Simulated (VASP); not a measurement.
# Ba(110): what the settings do to the level below the vacuum, part 4 of 5

Aim: find which settings matter for a slab model of Ba(110), and what they cost.

VASP 6.6.1, plane waves and PAW; the level of theory is named at each step.

So far, highest filled level below the vacuum (eV): step 2 (the base run) 2.42; step 3 (another mesh, mesh points along a 3, k-mesh 3×3×1) 2.44; step 11 (a lower cutoff, ENCUT 210) 2.42; step 13 (another smearing width, SIGMA 0.02) 2.43.

### Step 14. Another smearing width, SIGMA 0.4

Level of this step: PBE; plane waves and PAW (Ba_sv) (VASP).

Contents of INCAR:

```
SYSTEM = Ba
PREC = Normal
ENCUT = 350
EDIFF = 1E-06
NELM = 120
ISMEAR = 1
SIGMA = 0.4
LREAL = .FALSE.
ALGO = Normal
GGA = PE
NBANDS = 43
LORBIT = 11
LWAVE = .FALSE.
LCHARG = .FALSE.
KPAR = 4
IDIPOL = 3
LDIPOL = .TRUE.
DIPOL = 0.5 0.5 0.5
LVHAR = .TRUE.
LVACPOTAV = .TRUE.
```

Contents of POSCAR:

```
Ba
1.0
    3.5496760416     -2.5100000000      0.0000000000
    3.5496760416      2.5100000000      0.0000000000
    0.0000000000      0.0000000000     39.2980562493
Ba
7
Direct
    0.0000000000      0.0000000000      0.2290189607
    0.5000000000      0.5000000000      0.3193459738
    0.0000000000      0.0000000000      0.4096729869
    0.5000000000      0.5000000000      0.5000000000
    0.0000000000      0.0000000000      0.5903270131
    0.5000000000      0.5000000000      0.6806540262
    0.0000000000      0.0000000000      0.7709810393
```

Contents of KPOINTS:

```
Automatic mesh
0
Gamma
6 6 1
0 0 0
```

Potentials, in the order of the species: Ba_sv (PBE family, release 64).

Launch:

```console
$ mpirun -np 4 vasp_std
```

What it wrote:

```text
[... set-up lines as in an earlier step ...]
 entering main loop
       N       E                     dE             d eps       ncg     rms          rms(c)
DAV:   1     0.585887698171E+03    0.58589E+03   -0.22506E+04  1270   0.923E+02
DAV:   2     0.528734698569E+02   -0.53301E+03   -0.52782E+03  1540   0.242E+02
DAV:   3    -0.978859655771E+01   -0.62662E+02   -0.61991E+02  1518   0.850E+01
DAV:   4    -0.135372489142E+02   -0.37487E+01   -0.37222E+01  1796   0.183E+01
[...]
DAV:  43    -0.126022297902E+02    0.14022E-05    0.13911E-05   688   0.195E-04    0.306E-04
DAV:  44    -0.126022286902E+02    0.11000E-05    0.10985E-05   682   0.634E-05    0.311E-04
DAV:  45    -0.126022277704E+02    0.91977E-06    0.91943E-06   682   0.267E-05
 [... a notice as in an earlier step ...]

 -----------------------------------------------------------------------------
|                                                                             |
|               ----> ADVICE to this user running VASP <----                  |
|                                                                             |
|     Your highest band is occupied at some k-points! Unless you are          |
|     performing a calculation for an insulator or semiconductor, without     |
|     unoccupied bands, you have included TOO FEW BANDS!! Please increase     |
|     the parameter NBANDS in file INCAR to ensure that the highest band      |
|     is unoccupied at all k-points. It is always recommended to include      |
|     a few unoccupied bands to accelerate the convergence of                 |
|     molecular-dynamics runs (even for insulators or semiconductors),        |
|     since the presence of unoccupied bands improves wavefunction            |
|     prediction and helps to suppress 'band-crossings'.                      |
|                                                                             |
 -----------------------------------------------------------------------------

   1 F= -.12602228E+02 E0= -.12650945E+02  d E =0.146152E+00
```

It took 2.4 min on 4 MPI ranks of AMD EPYC 7R43, shared host; peak memory 1.4 GiB; 9.3 min of CPU time.

From OUTCAR (step 14):

```text
  Total        0.2967756     -0.3719416     -0.3326475     -0.0000000      0.0000000      0.0000000
  in kB        0.6790086     -0.8509849     -0.7610819     -0.0000000      0.0000000      0.0000000
  external PRESSURE =      -0.3110194 kB  Pullay stress =       0.0000000 kB

 POSITION                                       TOTAL-FORCE (eV/Angst)
 -----------------------------------------------------------------------------------
      0.00000      0.00000      9.00000        -0.000000      0.000000      0.059191
      3.54968      0.00000     12.54968         0.000000      0.000000     -0.071303
      0.00000      0.00000     16.09935        -0.000000      0.000000      0.009629
      3.54968      0.00000     19.64903         0.000000     -0.000000      0.000000
      0.00000      0.00000     23.19870        -0.000000      0.000000     -0.009629
      3.54968      0.00000     26.74838         0.000000      0.000000      0.071303
      0.00000      0.00000     30.29806        -0.000000      0.000000     -0.059191
 -----------------------------------------------------------------------------------
    total drift:                                0.000000      0.000000     -0.000000

  FREE ENERGIE OF THE ION-ELECTRON SYSTEM (eV)
  ---------------------------------------------------
  free  energy   TOTEN  =       -12.6022277704 eV

  energy  without entropy=      -12.7483796600  energy(sigma->0) =      -12.65094507

[... 2 parts as in an earlier step ...]

[... 1 further part left out ...]
[key lines of the parts left out:]
E-fermi :   0.2619
```

This step gave:

| Item | Value |
| --- | --- |
| electronic cycles | 45 |
| free energy (TOTEN) | -12.60 eV |
| energy at zero smearing | -12.65 eV |
| Fermi energy | 0.2619 eV |
| vacuum levels | 2.61, 2.61 eV |
| work functions of the upper and lower face | 2.348, 2.348 eV |
| highest filled level below the vacuum | 2.348 eV |

Against the base run its depth below the vacuum changes by -0.08 eV and the energy by -0.8 meV an atom.

The program warns that the highest band is occupied in this run, so too few bands may distort its numbers.

### Step 15. Another level, functional LDA, disp none

This step: LDA; plane waves and PAW (Ba_sv) (VASP 6.6.1).

Beside the numerical settings stands the choice of exchange and correlation.

Edit INCAR of step 14 so:

```diff
@@ -6,6 +6,6 @@
 ISMEAR = 1
-SIGMA = 0.4
+SIGMA = 0.1
 LREAL = .FALSE.
 ALGO = Normal
-GGA = PE
+GGA = CA
 NBANDS = 43
```

POSCAR is that of step 14.

KPOINTS is that of step 14.

Launch:

```console
$ mpirun -np 4 vasp_std
```

What it wrote:

```text
[banner, memory and clock lines left out]
running    4 mpi-ranks, on    1 nodes
 distrk:  each k-point on    1 cores,    4 groups
 distr:  one band on    1 cores,    1 groups

 POSCAR found type information on POSCAR Ba
 POSCAR found :  1 types and       7 ions
|                                                                             |
|               ----> ADVICE to this user running VASP <----                  |
|                                                                             |
|     You enforced a specific xc type in the INCAR file but a different       |
|     [... a line on the potential file left out ...]
|     I HOPE YOU KNOW WHAT YOU ARE DOING!                                     |
|                                                                             |

 LDA part: xc-table for (Slater(with rela. corr.)+CA(PZ))
 , standard interpolation
 POSCAR, INCAR and KPOINTS ok, starting setup
 FFT: planning ... GRIDC
 FFT: planning ... GRID_SOFT
 FFT: planning ... GRID
 WAVECAR not read
 entering main loop
       N       E                     dE             d eps       ncg     rms          rms(c)
DAV:   1     0.580715549086E+03    0.58072E+03   -0.22522E+04  1270   0.923E+02
DAV:   2     0.508053432509E+02   -0.52991E+03   -0.52484E+03  1529   0.242E+02
DAV:   3    -0.120261317474E+02   -0.62831E+02   -0.62165E+02  1521   0.849E+01
[... 6 lines left out ...]
DAV:  10    -0.149760078537E+02    0.37575E-02   -0.53816E-02  1596   0.489E-01    0.275E-01
DAV:  11    -0.149715652133E+02    0.44426E-02   -0.18248E-02  1508   0.286E-01    0.155E-01
DAV:  12    -0.149684402161E+02    0.31250E-02   -0.14695E-02  1484   0.150E-01    0.860E-02
DAV:  13    -0.149685473417E+02   -0.10713E-03   -0.13961E-03  1532   0.585E-02    0.563E-02
DAV:  14    -0.149696351489E+02   -0.10878E-02   -0.83184E-04  1380   0.679E-02    0.261E-02
DAV:  15    -0.149699871805E+02   -0.35203E-03   -0.35072E-04  1508   0.281E-02    0.198E-02
DAV:  16    -0.149706344492E+02   -0.64727E-03   -0.29698E-04  1348   0.290E-02    0.148E-02
DAV:  17    -0.149707612279E+02   -0.12678E-03   -0.83906E-05  1524   0.172E-02    0.633E-03
DAV:  18    -0.149708656343E+02   -0.10441E-03   -0.24975E-05  1012   0.801E-03    0.545E-03
DAV:  19    -0.149709304202E+02   -0.64786E-04   -0.25146E-05  1070   0.660E-03    0.192E-03
DAV:  20    -0.149709572111E+02   -0.26791E-04   -0.56961E-06  1076   0.351E-03    0.169E-03
DAV:  21    -0.149709918182E+02   -0.34607E-04   -0.36413E-06   961   0.259E-03    0.996E-04
DAV:  22    -0.149710070932E+02   -0.15275E-04   -0.95279E-07   956   0.156E-03    0.545E-04
DAV:  23    -0.149710201552E+02   -0.13062E-04   -0.64877E-07   894   0.120E-03    0.471E-04
DAV:  24    -0.149710241728E+02   -0.40176E-05   -0.31027E-07   851   0.923E-04    0.217E-04
DAV:  25    -0.149710257244E+02   -0.15517E-05   -0.96765E-08   827   0.453E-04    0.717E-05
DAV:  26    -0.149710260690E+02   -0.34452E-06   -0.32551E-08   851   0.252E-04
 [... a notice as in an earlier step ...]

   1 F= -.14971026E+02 E0= -.14970240E+02  d E =-.235910E-02
```

Elapsed: 94 s, on 4 MPI ranks; peak memory 1.1 GiB; 6.2 min of CPU time.

From OUTCAR (step 15):

```text
   NELECT =      70.0000    total number of electrons

 E-fermi :   0.0100

 k-point     1 :       0.0000    0.0000    0.0000
  band No.  band energies     occupation
    ...
     31      -2.1911      2.00000
     32      -1.8255      2.00000
     33      -1.4290      2.00000
     34      -1.1159      2.00000
     35      -0.9503      2.00000
     36       0.4540     -0.00000
     37       0.4546     -0.00000
     38       0.6489     -0.00000
     39       0.6990     -0.00000
     40       0.8187     -0.00000
    ...

  Total       -3.3599211     -3.7019642     -3.2579904      0.0000000      0.0000000      0.0000000
  in kB       -7.6873413     -8.4699197     -7.4541286      0.0000000      0.0000000      0.0000000
  external PRESSURE =      -7.8704632 kB  Pullay stress =       0.0000000 kB

 POSITION                                       TOTAL-FORCE (eV/Angst)
 -----------------------------------------------------------------------------------
      0.00000      0.00000      9.00000        -0.000000     -0.000000      0.200443
      3.54968      0.00000     12.54968         0.000000     -0.000000     -0.075050
      0.00000      0.00000     16.09935         0.000000     -0.000000      0.006873
      3.54968      0.00000     19.64903         0.000000      0.000000      0.000000
      0.00000      0.00000     23.19870         0.000000     -0.000000     -0.006873
      3.54968      0.00000     26.74838        -0.000000     -0.000000      0.075050
      0.00000      0.00000     30.29806        -0.000000     -0.000000     -0.200443
 -----------------------------------------------------------------------------------
    total drift:                                0.000000      0.000000     -0.000000

  FREE ENERGIE OF THE ION-ELECTRON SYSTEM (eV)
  ---------------------------------------------------
  free  energy   TOTEN  =       -14.9710260690 eV

  energy  without entropy=      -14.9686669661  energy(sigma->0) =      -14.97023970

 vacuum level on the upper side and lower side of the slab         2.601         2.601

[... 9 parts as in an earlier step ...]

[... 9 further parts left out ...]
```

The PAW data sets were made with PBE, though LDA sets exist; this is a small mismatch.

This step gave:

```
electronic cycles                          : 26
free energy (TOTEN)                        : -14.97 eV
energy at zero smearing                    : -14.97 eV
Fermi energy                               : 0.01 eV
vacuum levels                              : 2.601, 2.601 eV
work functions of the upper and lower face : 2.591, 2.591 eV
highest filled level below the vacuum      : 2.591 eV
```

Force by atom:

| atom | x (eV/Å) | y (eV/Å) | z (eV/Å) | size |
| --- | --- | --- | --- | --- |
| Ba1 | 0.000 | 0.000 | 0.200 | 0.200 |
| Ba2 | 0.000 | 0.000 | -0.075 | 0.075 |
| Ba3 | 0.000 | 0.000 | 0.007 | 0.007 |
| Ba4 | 0.000 | 0.000 | 0.000 | 0.000 |
| Ba5 | 0.000 | 0.000 | -0.007 | 0.007 |
| Ba6 | 0.000 | 0.000 | 0.075 | 0.075 |
| Ba7 | 0.000 | 0.000 | -0.200 | 0.200 |

Against the base run its depth below the vacuum changes by +0.17 eV.

### Step 16. Another level, functional PBEsol, disp none

This step: PBEsol; plane waves and PAW (Ba_sv) (VASP 6.6.1).

Edit INCAR of step 15 so:

```diff
@@ -9,3 +9,3 @@
 ALGO = Normal
-GGA = CA
+GGA = PS
 NBANDS = 43
```

POSCAR is that of step 15.

KPOINTS is that of step 15.

Launch:

```console
$ mpirun -np 4 vasp_std
```

What it wrote:

```text
[banner, memory and clock lines left out]
running    4 mpi-ranks, on    1 nodes
[...]
[... a notice as in an earlier step ...]

 LDA part: xc-table for (Slater+PW92), standard interpolation
 POSCAR, INCAR and KPOINTS ok, starting setup
[...]
entering main loop
       N       E                     dE             d eps       ncg     rms          rms(c)
DAV:   1     0.583986578003E+03    0.58399E+03   -0.22513E+04  1270   0.923E+02
DAV:   2     0.516899829449E+02   -0.53230E+03   -0.52710E+03  1540   0.242E+02
DAV:   3    -0.113271088221E+02   -0.63017E+02   -0.62364E+02  1518   0.851E+01
DAV:   4    -0.151366306588E+02   -0.38095E+01   -0.37777E+01  1796   0.184E+01
[...]
DAV:  24    -0.141760263605E+02   -0.60029E-05   -0.23417E-07   835   0.948E-04    0.238E-04
DAV:  25    -0.141760279728E+02   -0.16122E-05   -0.93810E-08   803   0.551E-04    0.100E-04
DAV:  26    -0.141760282520E+02   -0.27921E-06   -0.23658E-08   843   0.306E-04
 [... a notice as in an earlier step ...]

   1 F= -.14176028E+02 E0= -.14175362E+02  d E =-.199784E-02
```

Wall time 99 s (4 MPI ranks); peak memory 1.3 GiB; 6.5 min of CPU time.

From OUTCAR (step 16):

```text
  Total       -1.5852985     -1.9562116     -1.7434951     -0.0000000      0.0000000      0.0000000
  in kB       -3.6270882     -4.4757200     -3.9890347     -0.0000000      0.0000000      0.0000000
  external PRESSURE =      -4.0306143 kB  Pullay stress =       0.0000000 kB

 POSITION                                       TOTAL-FORCE (eV/Angst)
 -----------------------------------------------------------------------------------
      0.00000      0.00000      9.00000         0.000000      0.000000      0.130190
      3.54968      0.00000     12.54968        -0.000000      0.000000     -0.076782
      0.00000      0.00000     16.09935         0.000000      0.000000      0.007065
      3.54968      0.00000     19.64903        -0.000000     -0.000000      0.000000
      0.00000      0.00000     23.19870         0.000000      0.000000     -0.007065
      3.54968      0.00000     26.74838        -0.000000      0.000000      0.076782
      0.00000      0.00000     30.29806         0.000000      0.000000     -0.130190
 -----------------------------------------------------------------------------------
    total drift:                                0.000000      0.000000     -0.000000

  FREE ENERGIE OF THE ION-ELECTRON SYSTEM (eV)
  ---------------------------------------------------
  free  energy   TOTEN  =       -14.1760282520 eV

  energy  without entropy=      -14.1740304124  energy(sigma->0) =      -14.17536231

[... 2 parts as in an earlier step ...]

[... 1 further part left out ...]
[key lines of the parts left out:]
E-fermi :   0.1309
```

The PAW data sets were made with PBE, which is usual practice but a small mismatch for other functionals.

Against the base run its depth below the vacuum changes by +0.04 eV.

### Step 17. Another level, functional RPBE, disp none

This step: RPBE; plane waves and PAW (Ba_sv) (VASP 6.6.1).

Edit INCAR of step 16 so:

```diff
@@ -9,3 +9,3 @@
 ALGO = Normal
-GGA = PS
+GGA = RP
 NBANDS = 43
```

POSCAR is that of step 16.

KPOINTS is that of step 16.

Launch:

```console
$ mpirun -np 4 vasp_std
```

What it wrote:

```text
[... set-up lines as in an earlier step ...]
 entering main loop
       N       E                     dE             d eps       ncg     rms          rms(c)
DAV:   1     0.588412168833E+03    0.58841E+03   -0.22501E+04  1270   0.923E+02
DAV:   2     0.541666673410E+02   -0.53425E+03   -0.52908E+03  1540   0.242E+02
DAV:   3    -0.833158568904E+01   -0.62498E+02   -0.61852E+02  1518   0.849E+01
DAV:   4    -0.120119607199E+02   -0.36804E+01   -0.36505E+01  1796   0.182E+01
[...]
DAV:  24    -0.111195181709E+02   -0.30941E-05   -0.14611E-07   848   0.519E-04    0.178E-04
DAV:  25    -0.111195196073E+02   -0.14364E-05   -0.12306E-07   819   0.506E-04    0.654E-05
DAV:  26    -0.111195197271E+02   -0.11973E-06   -0.24366E-08   805   0.239E-04
 [... a notice as in an earlier step ...]

   1 F= -.11119520E+02 E0= -.11118366E+02  d E =-.346057E-02
```

Run time: 91 s. Hardware: 4 MPI ranks; peak memory 1.3 GiB.

From OUTCAR (step 17):

```text
  Total        2.2028348      1.7843680      1.5030829      0.0000000      0.0000000      0.0000000
  in kB        5.0399822      4.0825499      3.4389829      0.0000000      0.0000000      0.0000000
  external PRESSURE =       4.1871717 kB  Pullay stress =       0.0000000 kB

 POSITION                                       TOTAL-FORCE (eV/Angst)
 -----------------------------------------------------------------------------------
      0.00000      0.00000      9.00000         0.000000     -0.000000     -0.020880
      3.54968      0.00000     12.54968         0.000000     -0.000000     -0.080532
      0.00000      0.00000     16.09935        -0.000000     -0.000000      0.009402
      3.54968      0.00000     19.64903        -0.000000      0.000000      0.000000
      0.00000      0.00000     23.19870        -0.000000     -0.000000     -0.009402
      3.54968      0.00000     26.74838         0.000000     -0.000000      0.080532
      0.00000      0.00000     30.29806        -0.000000     -0.000000      0.020880
 -----------------------------------------------------------------------------------
    total drift:                                0.000000      0.000000     -0.000000

  FREE ENERGIE OF THE ION-ELECTRON SYSTEM (eV)
  ---------------------------------------------------
  free  energy   TOTEN  =       -11.1195197271 eV

  energy  without entropy=      -11.1160591611  energy(sigma->0) =      -11.11836621

[... 2 parts as in an earlier step ...]

[... 1 further part left out ...]
[key lines of the parts left out:]
E-fermi :   0.3218
```

Against the base run its depth below the vacuum changes by -0.10 eV.

### Rerun: too few bands

The log of the single point in step 14 has this warning:

```text
 -----------------------------------------------------------------------------
|                                                                             |
|               ----> ADVICE to this user running VASP <----                  |
|                                                                             |
|     Your highest band is occupied at some k-points! Unless you are          |
|     performing a calculation for an insulator or semiconductor, without     |
|     unoccupied bands, you have included TOO FEW BANDS!! Please increase     |
|     the parameter NBANDS in file INCAR to ensure that the highest band      |
|     is unoccupied at all k-points. It is always recommended to include      |
|     a few unoccupied bands to accelerate the convergence of                 |
|     molecular-dynamics runs (even for insulators or semiconductors),        |
|     since the presence of unoccupied bands improves wavefunction            |
|     prediction and helps to suppress 'band-crossings'.                      |
|                                                                             |
 -----------------------------------------------------------------------------
```

With 43 bands, the top one holds electrons at some k points. With no empty band above it, the run can't tell whether further states should hold some too. If they should, the Fermi level and all that follows from it are off.

The log of the same run has this warning:

```text
 -----------------------------------------------------------------------------
|                                                                             |
|           W    W    AA    RRRRR   N    N  II  N    N   GGGG   !!!           |
|           W    W   A  A   R    R  NN   N  II  NN   N  G    G  !!!           |
|           W    W  A    A  R    R  N N  N  II  N N  N  G       !!!           |
|           W WW W  AAAAAA  RRRRR   N  N N  II  N  N N  G  GGG   !            |
|           WW  WW  A    A  R   R   N   NN  II  N   NN  G    G                |
|           W    W  A    A  R    R  N    N  II  N    N   GGGG   !!!           |
|                                                                             |
|     Did not find any points to average over, which means that no vacuum     |
|     field-free region was found. Please increase the size of  your cell     |
|     in the dimension of the dipole correction to obtain accurate            |
|     workfunction values.                                                    |
|                                                                             |
 -----------------------------------------------------------------------------
```

Levels are measured from the potential in the vacuum, so it has to be flat there. Widening the vacuum shows whether it was wide enough.

The rerun has more bands and has 16 Å more vacuum, with the slab unchanged. Changes to INCAR:

```diff
-NBANDS = 43
+NBANDS = 72
```

Started by `mpirun -np 4 vasp_std`, it ends with:

```text
DAV:  24    -0.125985290882E+02   -0.58416E-05   -0.42065E-08  1912   0.376E-04    0.169E-04
DAV:  25    -0.125985322186E+02   -0.31304E-05   -0.38526E-08  1824   0.359E-04    0.139E-04
DAV:  26    -0.125985331268E+02   -0.90817E-06   -0.72578E-09  1824   0.225E-04
   1 F= -.12598533E+02 E0= -.12657585E+02  d E =0.177155E+00
```

The runs side by side:

| run | bands | cell height (Å) | work function, upper face (eV) | wall time |
| --- | --- | --- | --- | --- |
| first run | 43 | 39.3 | 2.348 | 2.4 min |
| the same again | 43 | 39.3 | 2.348 | 1.9 min |
| test | 56 | 47.3 | 2.347 | 2 min |
| rerun | 72 | 55.3 | 2.347 | 3.1 min |

The last step of the series changes these results by at most 0.001 eV, which is about how well the rerun is converged in these settings. The warning on the bands is gone from the rerun's log. The warning on the vacuum is gone from the rerun's log. The first run was on 4 MPI ranks of AMD EPYC 7R43 (Zen 3), shared host. The new runs used another build of VASP 6.6.1, on 4 MPI ranks of AMD EPYC (Zen 3) in a virtual machine, shared host.

The work function at the upper face goes from 2.348 to 2.347 eV (0.0 %). The other numbers above are still those of the first settings.

(Part 4 of 5 ends here.)

[Lines on the potential files, build, host, timing and source positions are cut from VASP's logs without a mark.]

[Logs are printed without paths, hosts, clocks, repeated set-up lines and the standing remarks that a program may print on its own settings, such as how far it seeks lower states.]

[Hosts, paths, dates, database ids (printed as entryN), source tags and the programs' standing remarks are cut or masked in the printed files.]

[Runs that stopped without an error message from VASP are left out.]

[In band tables of VASP the shares of atoms and orbitals are scaled to a sum of 1 inside the atoms' spheres.]
